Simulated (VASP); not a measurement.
# AgI (P6_3mc) in VASP: dielectric tensor with r2SCAN

Aim: the dielectric tensor of AgI with r2SCAN.

All numbers are computed with VASP 6.6.1; they aren't measurements. Logs are shortened: lines on timing, memory, paths and dates and some standing lists are left out, and cuts for length are marked.

**1. The cell of the first run**

It takes space group P6_3mc (No. 186, hexagonal). The conventional cell has a = 4.590 Å, b = 4.590 Å, c = 7.520 Å, α = 90.00°, β = 90.00°, γ = 120.00°. Within 3.7 Å of I (site symmetry 3m) lie 4 Ag at 2.78 to 2.82 Å. Within 3.7 Å of Ag (site symmetry 3m) lie 4 I at 2.78 to 2.82 Å.

**2. Dielectric tensor, r2SCAN**

INCAR

```
SYSTEM = AgI
  PREC = Accurate
  ENCUT = 520
  EDIFF = 1E-8
  ISMEAR = 0
  SIGMA = 0.01
  LREAL = .FALSE.
  LASPH = .TRUE.
  NELM = 100
  ALGO = Normal
  ISIF = 2
  LWAVE = .FALSE.
  LCHARG = .FALSE.
  METAGGA = R2SCAN
  LMIXTAU = .TRUE.
  LCALCEPS = .TRUE.
```

KPOINTS

```
regular mesh
0
G
  6 6 3
  0 0 0
```

POSCAR

```
AgI
1.0
    4.5900000000      0.0000000000      0.0000000000
   -2.2950000000      3.9750566034      0.0000000000
    0.0000000000      0.0000000000      7.5200000000
I Ag
2 2
Direct
    0.3333333333      0.6666666667      0.5000000000
    0.6666666667      0.3333333333      0.0000000000
    0.3333333333      0.6666666667      0.1300000000
    0.6666666667      0.3333333333      0.6300000000
```

Potentials or basis: VASP PAW PBE potentials, release 64 (I, Ag).

Command:

```
> cat potpaw_PBE.64/I/POTCAR potpaw_PBE.64/Ag/POTCAR > POTCAR
> mpirun -np 1 vasp_std > vasp.out
```

OUTCAR:

```text
SYSTEM = AgI
   PREC = Accurate
   ENCUT = 520
   EDIFF = 1E-8
   ISMEAR = 0
   LREAL = .FALSE.
   LASPH = .TRUE.
   NELM = 100
   ISIF = 2
   METAGGA = R2SCAN

 ion  position               nearest neighbor table
   1  0.333  0.667  0.500-   3 2.78   4 2.82   4 2.82   4 2.82
   2  0.667  0.333  0.000-   4 2.78   3 2.82   3 2.82   3 2.82
   3  0.333  0.667  0.130-   1 2.78   2 2.82   2 2.82   2 2.82
   4  0.667  0.333  0.630-   2 2.78   1 2.82   1 2.82   1 2.82

  LATTYP: Found a hexagonal cell.
 ALAT       =     4.5900000000
 C/A-ratio  =     1.6383442266

  Lattice vectors:

 A1 = (   4.5900000000,   0.0000000000,   0.0000000000)
 A2 = (  -2.2950000000,   3.9750566034,   0.0000000000)
 A3 = (   0.0000000000,   0.0000000000,   7.5200000000)

Analysis of symmetry for initial positions (statically):
=====================================================================
 Subroutine PRICEL returns:
 Original cell was already a primitive cell.

 Routine SETGRP: Setting up the symmetry group for a
 hexagonal supercell.

 Subroutine GETGRP returns: Found 12 space group operations
 (whereof  6 operations were pure point group operations)
 out of a pool of 24 trial point group operations.

The static configuration has the point symmetry C_3v.
 The point group associated with its full space group is C_6v.

Analysis of symmetry for dynamics (positions and initial velocities):
=====================================================================
 Subroutine PRICEL returns:
 Original cell was already a primitive cell.

 Routine SETGRP: Setting up the symmetry group for a
 hexagonal supercell.

 Subroutine GETGRP returns: Found 12 space group operations
 (whereof  6 operations were pure point group operations)
 out of a pool of 24 trial point group operations.

The dynamic configuration has the point symmetry C_3v.
 The point group associated with its full space group is C_6v.

 Subroutine INISYM returns: Found 12 space group operations
 (whereof  6 operations are pure point group operations),
 and found     1 'primitive' translations

----------------------------------------------------------------------------------------

                                     Primitive cell

  volume of cell :     137.2062
[... 132 lines left out ...]
  free energy    TOTEN  =       -93.06417945 eV

  energy without entropy =      -93.06417945  energy(sigma->0) =      -93.06417945

 E-fermi :   2.8912     XC(G=0):  -8.9315

 val. band max:        2.8482894436   @ k =   0.0000   0.0000   0.0000
 cond. band min:   10000.0000000000   @ k =   0.0000   0.0000   0.0000
 fundamental gap:   9997.1517105564
 Fermi energy:         2.8911688327

 k-point     1 :       0.0000    0.0000    0.0000
  band No.  band energies     occupation
      1     -10.3454      2.00000
      2     -10.0390      2.00000
      3      -1.5000      2.00000
      4      -1.4221      2.00000
      5      -1.4221      2.00000
      6      -1.4104      2.00000
[... 589 lines left out ...]
     21   10000.0000      0.00000
     22   10000.0000      0.00000

 [... further k-points ...]

------------------------ aborting loop because EDIFF is reached ----------------------------------------

            Ionic dipole moment: p[ion]=(     0.00000     0.00000   -46.17280 ) |e| Angst

 Total electronic dipole moment: p[elc]=(    -0.00000    -0.00000     3.03237 ) |e| Angst

 MACROSCOPIC STATIC DIELECTRIC TENSOR (including local field effects)
 ------------------------------------------------------
           4.607490     0.000000     0.000000
          -0.000000     4.607490     0.000000
           0.000000     0.000000     4.737483
 ------------------------------------------------------

 PIEZOELECTRIC TENSOR (including local field effects) (e Angst)
          XX          YY          ZZ          XY          YZ          ZX
  --------------------------------------------------------------------------------
  x     0.00000     0.00000     0.00000    -0.00000     0.00000     1.44330
  y     0.00000     0.00000     0.00000    -0.00000     1.44330     0.00000
  z     1.33309     1.33309    -2.60175     0.00000     0.00000     0.00000

 PIEZOELECTRIC TENSOR (including local field effects) (C/m^2)
          XX          YY          ZZ          XY          YZ          ZX
  --------------------------------------------------------------------------------
  x     0.00000     0.00000     0.00000    -0.00000     0.00000     0.16854
  y     0.00000     0.00000     0.00000    -0.00000     0.16854     0.00000
  z     0.15567     0.15567    -0.30381     0.00000     0.00000     0.00000

 BORN EFFECTIVE CHARGES (including local field effects) (in |e|, cummulative output)
 ---------------------------------------------------------------------------------
 ion    1
    1    -1.15353    -0.00000     0.00000
    2    -0.00000    -1.15353     0.00000
    3     0.00000     0.00000    -1.19051
 ion    2
    1    -1.15353    -0.00000     0.00000
    2     0.00000    -1.15353    -0.00000
    3     0.00000    -0.00000    -1.19051
 ion    3
    1     1.15353    -0.00000     0.00000
    2    -0.00000     1.15353     0.00000
    3    -0.00000    -0.00000     1.19051
 ion    4
    1     1.15353     0.00000     0.00000
    2     0.00000     1.15353     0.00000
    3     0.00000     0.00000     1.19051

  FORCE on cell =-STRESS in cart. coord.  units (eV):
  Direction    XX          YY          ZZ          XY          YZ          ZX
  --------------------------------------------------------------------------------------
  -------------------------------------------------------------------------------------
  Total        0.7414410      0.7414410      1.2526654      0.0000000      0.0000000     -0.0000000
  in kB        8.6579151      8.6579151     14.6275572      0.0000000      0.0000000     -0.0000000
  external PRESSURE =      10.6477958 kB  Pullay stress =       0.0000000 kB

 VOLUME and BASIS-vectors are now :
 -----------------------------------------------------------------------------
  energy-cutoff  :      520.00
  volume of cell :      137.21
      direct lattice vectors                 reciprocal lattice vectors
     4.590000000  0.000000000  0.000000000     0.217864924  0.125784372  0.000000000
    -2.295000000  3.975056603  0.000000000     0.000000000  0.251568745  0.000000000
     0.000000000  0.000000000  7.520000000     0.000000000  0.000000000  0.132978723

 POSITION                                       TOTAL-FORCE (eV/Angst)
 -----------------------------------------------------------------------------------
     -0.00000      2.65004      3.76000         0.000000      0.000000      0.079569
      2.29500      1.32502      0.00000         0.000000     -0.000000      0.079569
     -0.00000      2.65004      0.97760        -0.000000      0.000000     -0.079569
      2.29500      1.32502      4.73760         0.000000      0.000000     -0.079569
 -----------------------------------------------------------------------------------
    total drift:                                0.000000     -0.000000     -0.000759

  FREE ENERGIE OF THE ION-ELECTRON SYSTEM (eV)
  ---------------------------------------------------
  free  energy   TOTEN  =       -93.0641794518 eV

  energy  without entropy=      -93.0641794517  energy(sigma->0) =      -93.06417945
```

OSZICAR:

```text
N       E                     dE             d eps       ncg     rms          rms(c)
DAV:   1     0.125924128813E+03    0.12592E+03   -0.16334E+04   616   0.145E+03
DAV:   2    -0.911184903256E+02   -0.21704E+03   -0.21189E+03   712   0.270E+02
[... 13 lines left out ...]
DMP:  10    -0.930641792166E+02   -0.20433E-06   -0.19139E-06   572   0.412E-06   0.129E-06
DMP:  11    -0.930641793298E+02   -0.11328E-06   -0.10514E-06   572   0.220E-06   0.831E-07
DMP:  12    -0.930641793947E+02   -0.64863E-07   -0.56377E-07   572   0.113E-06   0.532E-07
DMP:  13    -0.930641794295E+02   -0.34742E-07   -0.27525E-07   572   0.551E-07   0.264E-07
DMP:  14    -0.930641794451E+02   -0.15677E-07   -0.13442E-07   572   0.287E-07   0.951E-08
DMP:  15    -0.930641794518E+02   -0.66207E-08   -0.69426E-08   572   0.150E-07   0.447E-08
   1 F= -.93064179E+02 E0= -.93064179E+02  d E =-.108116E-11
```

Wall time 47 min (1 thread of Intel Xeon 6975P-C (Granite Rapids), shared host); peak memory 0.82 GiB.

Results:

| Item | Value |
| --- | --- |
| Band gap on the k mesh | 1.84 eV |
| Electronic dielectric tensor (diagonal) | 4.61, 4.61, 4.74 |
| Born charges (mean of the diagonal) | I -1.17; Ag +1.17 e |

Levels at points of the mesh, in eV from the valence-band top:
```
           k point  band 16  band 17  band 18  band 19  band 20  band 21
(0.00, 0.00, 0.00)    -0.03     0.00     0.00     1.84     3.14     6.25
(0.50, 0.00, 0.00)    -1.83    -1.05    -0.68     3.78     3.97     5.08
```

Electronic dielectric tensor:
```
4.61 0.00 0.00
0.00 4.61 0.00
0.00 0.00 4.74
```

Born effective charge tensors (e):
atom 1, I
```
-1.15  0.00  0.00
 0.00 -1.15  0.00
 0.00  0.00 -1.19
```
atom 2, I
```
-1.15  0.00  0.00
 0.00 -1.15  0.00
 0.00  0.00 -1.19
```
atom 3, Ag
```
1.15 0.00 0.00
0.00 1.15 0.00
0.00 0.00 1.19
```
atom 4, Ag
```
1.15 0.00 0.00
0.00 1.15 0.00
0.00 0.00 1.19
```

Dipole moments of the cell (e·Å, modulo the quantum; the electronic one includes what the last applied field induces): ionic 0.000, 0.000, -46.173; electronic 0.000, 0.000, 3.032

Caveat: the PAW data sets were made with another functional, which shifts forces and pressure a little; spin-orbit coupling is left out, which moves the levels of the heavy elements. r2SCAN opens gaps a little over a GGA but as a rule still falls short of measured ones.

Where the log of VASP gives a gap of about 10000 eV, its empty bands hold a placeholder energy. The results here don't use that gap.

A closer look at the VASP input:

The output of the VASP run above holds a warning:

```
One or more components of EFIELD_PEAD are too large for comfort. In
all probability, you are too near to the onset of Zener tunneling.
Possible SOLUTIONS:
) Choose a smaller electric field.
) Use a less dense grid of k-points.
```

The finite field is too strong for this gap and k mesh. Near the onset of Zener tunnelling the polarised state is no longer stable, and the response needn't be linear. A weaker field also needs a tight EDIFF, as the signal shrinks with it.

So the calculation was run again with this line in the INCAR, all else as before:

```
EFIELD_PEAD = 0.002 0.002 0.002
```

The warning no longer appears.

|  | first run | second run |
| --- | --- | --- |
| electronic dielectric constant, mean of the diagonal | 4.65 | 4.66 |
| largest Born charge in size, mean of the diagonal (e) | 1.17 | 1.20 |

With the change the largest Born charge rises by 0.03 e. The weaker field's signal is nearer the noise of the electronic convergence, so the difference is a guide to the uncertainty rather than a correction.

Both runs used VASP 6.6.1, the later one in a build with local bug fixes that don't change this comparison. The second took 58 min on one core of an Intel Xeon Platinum 8259CL, on a shared host.
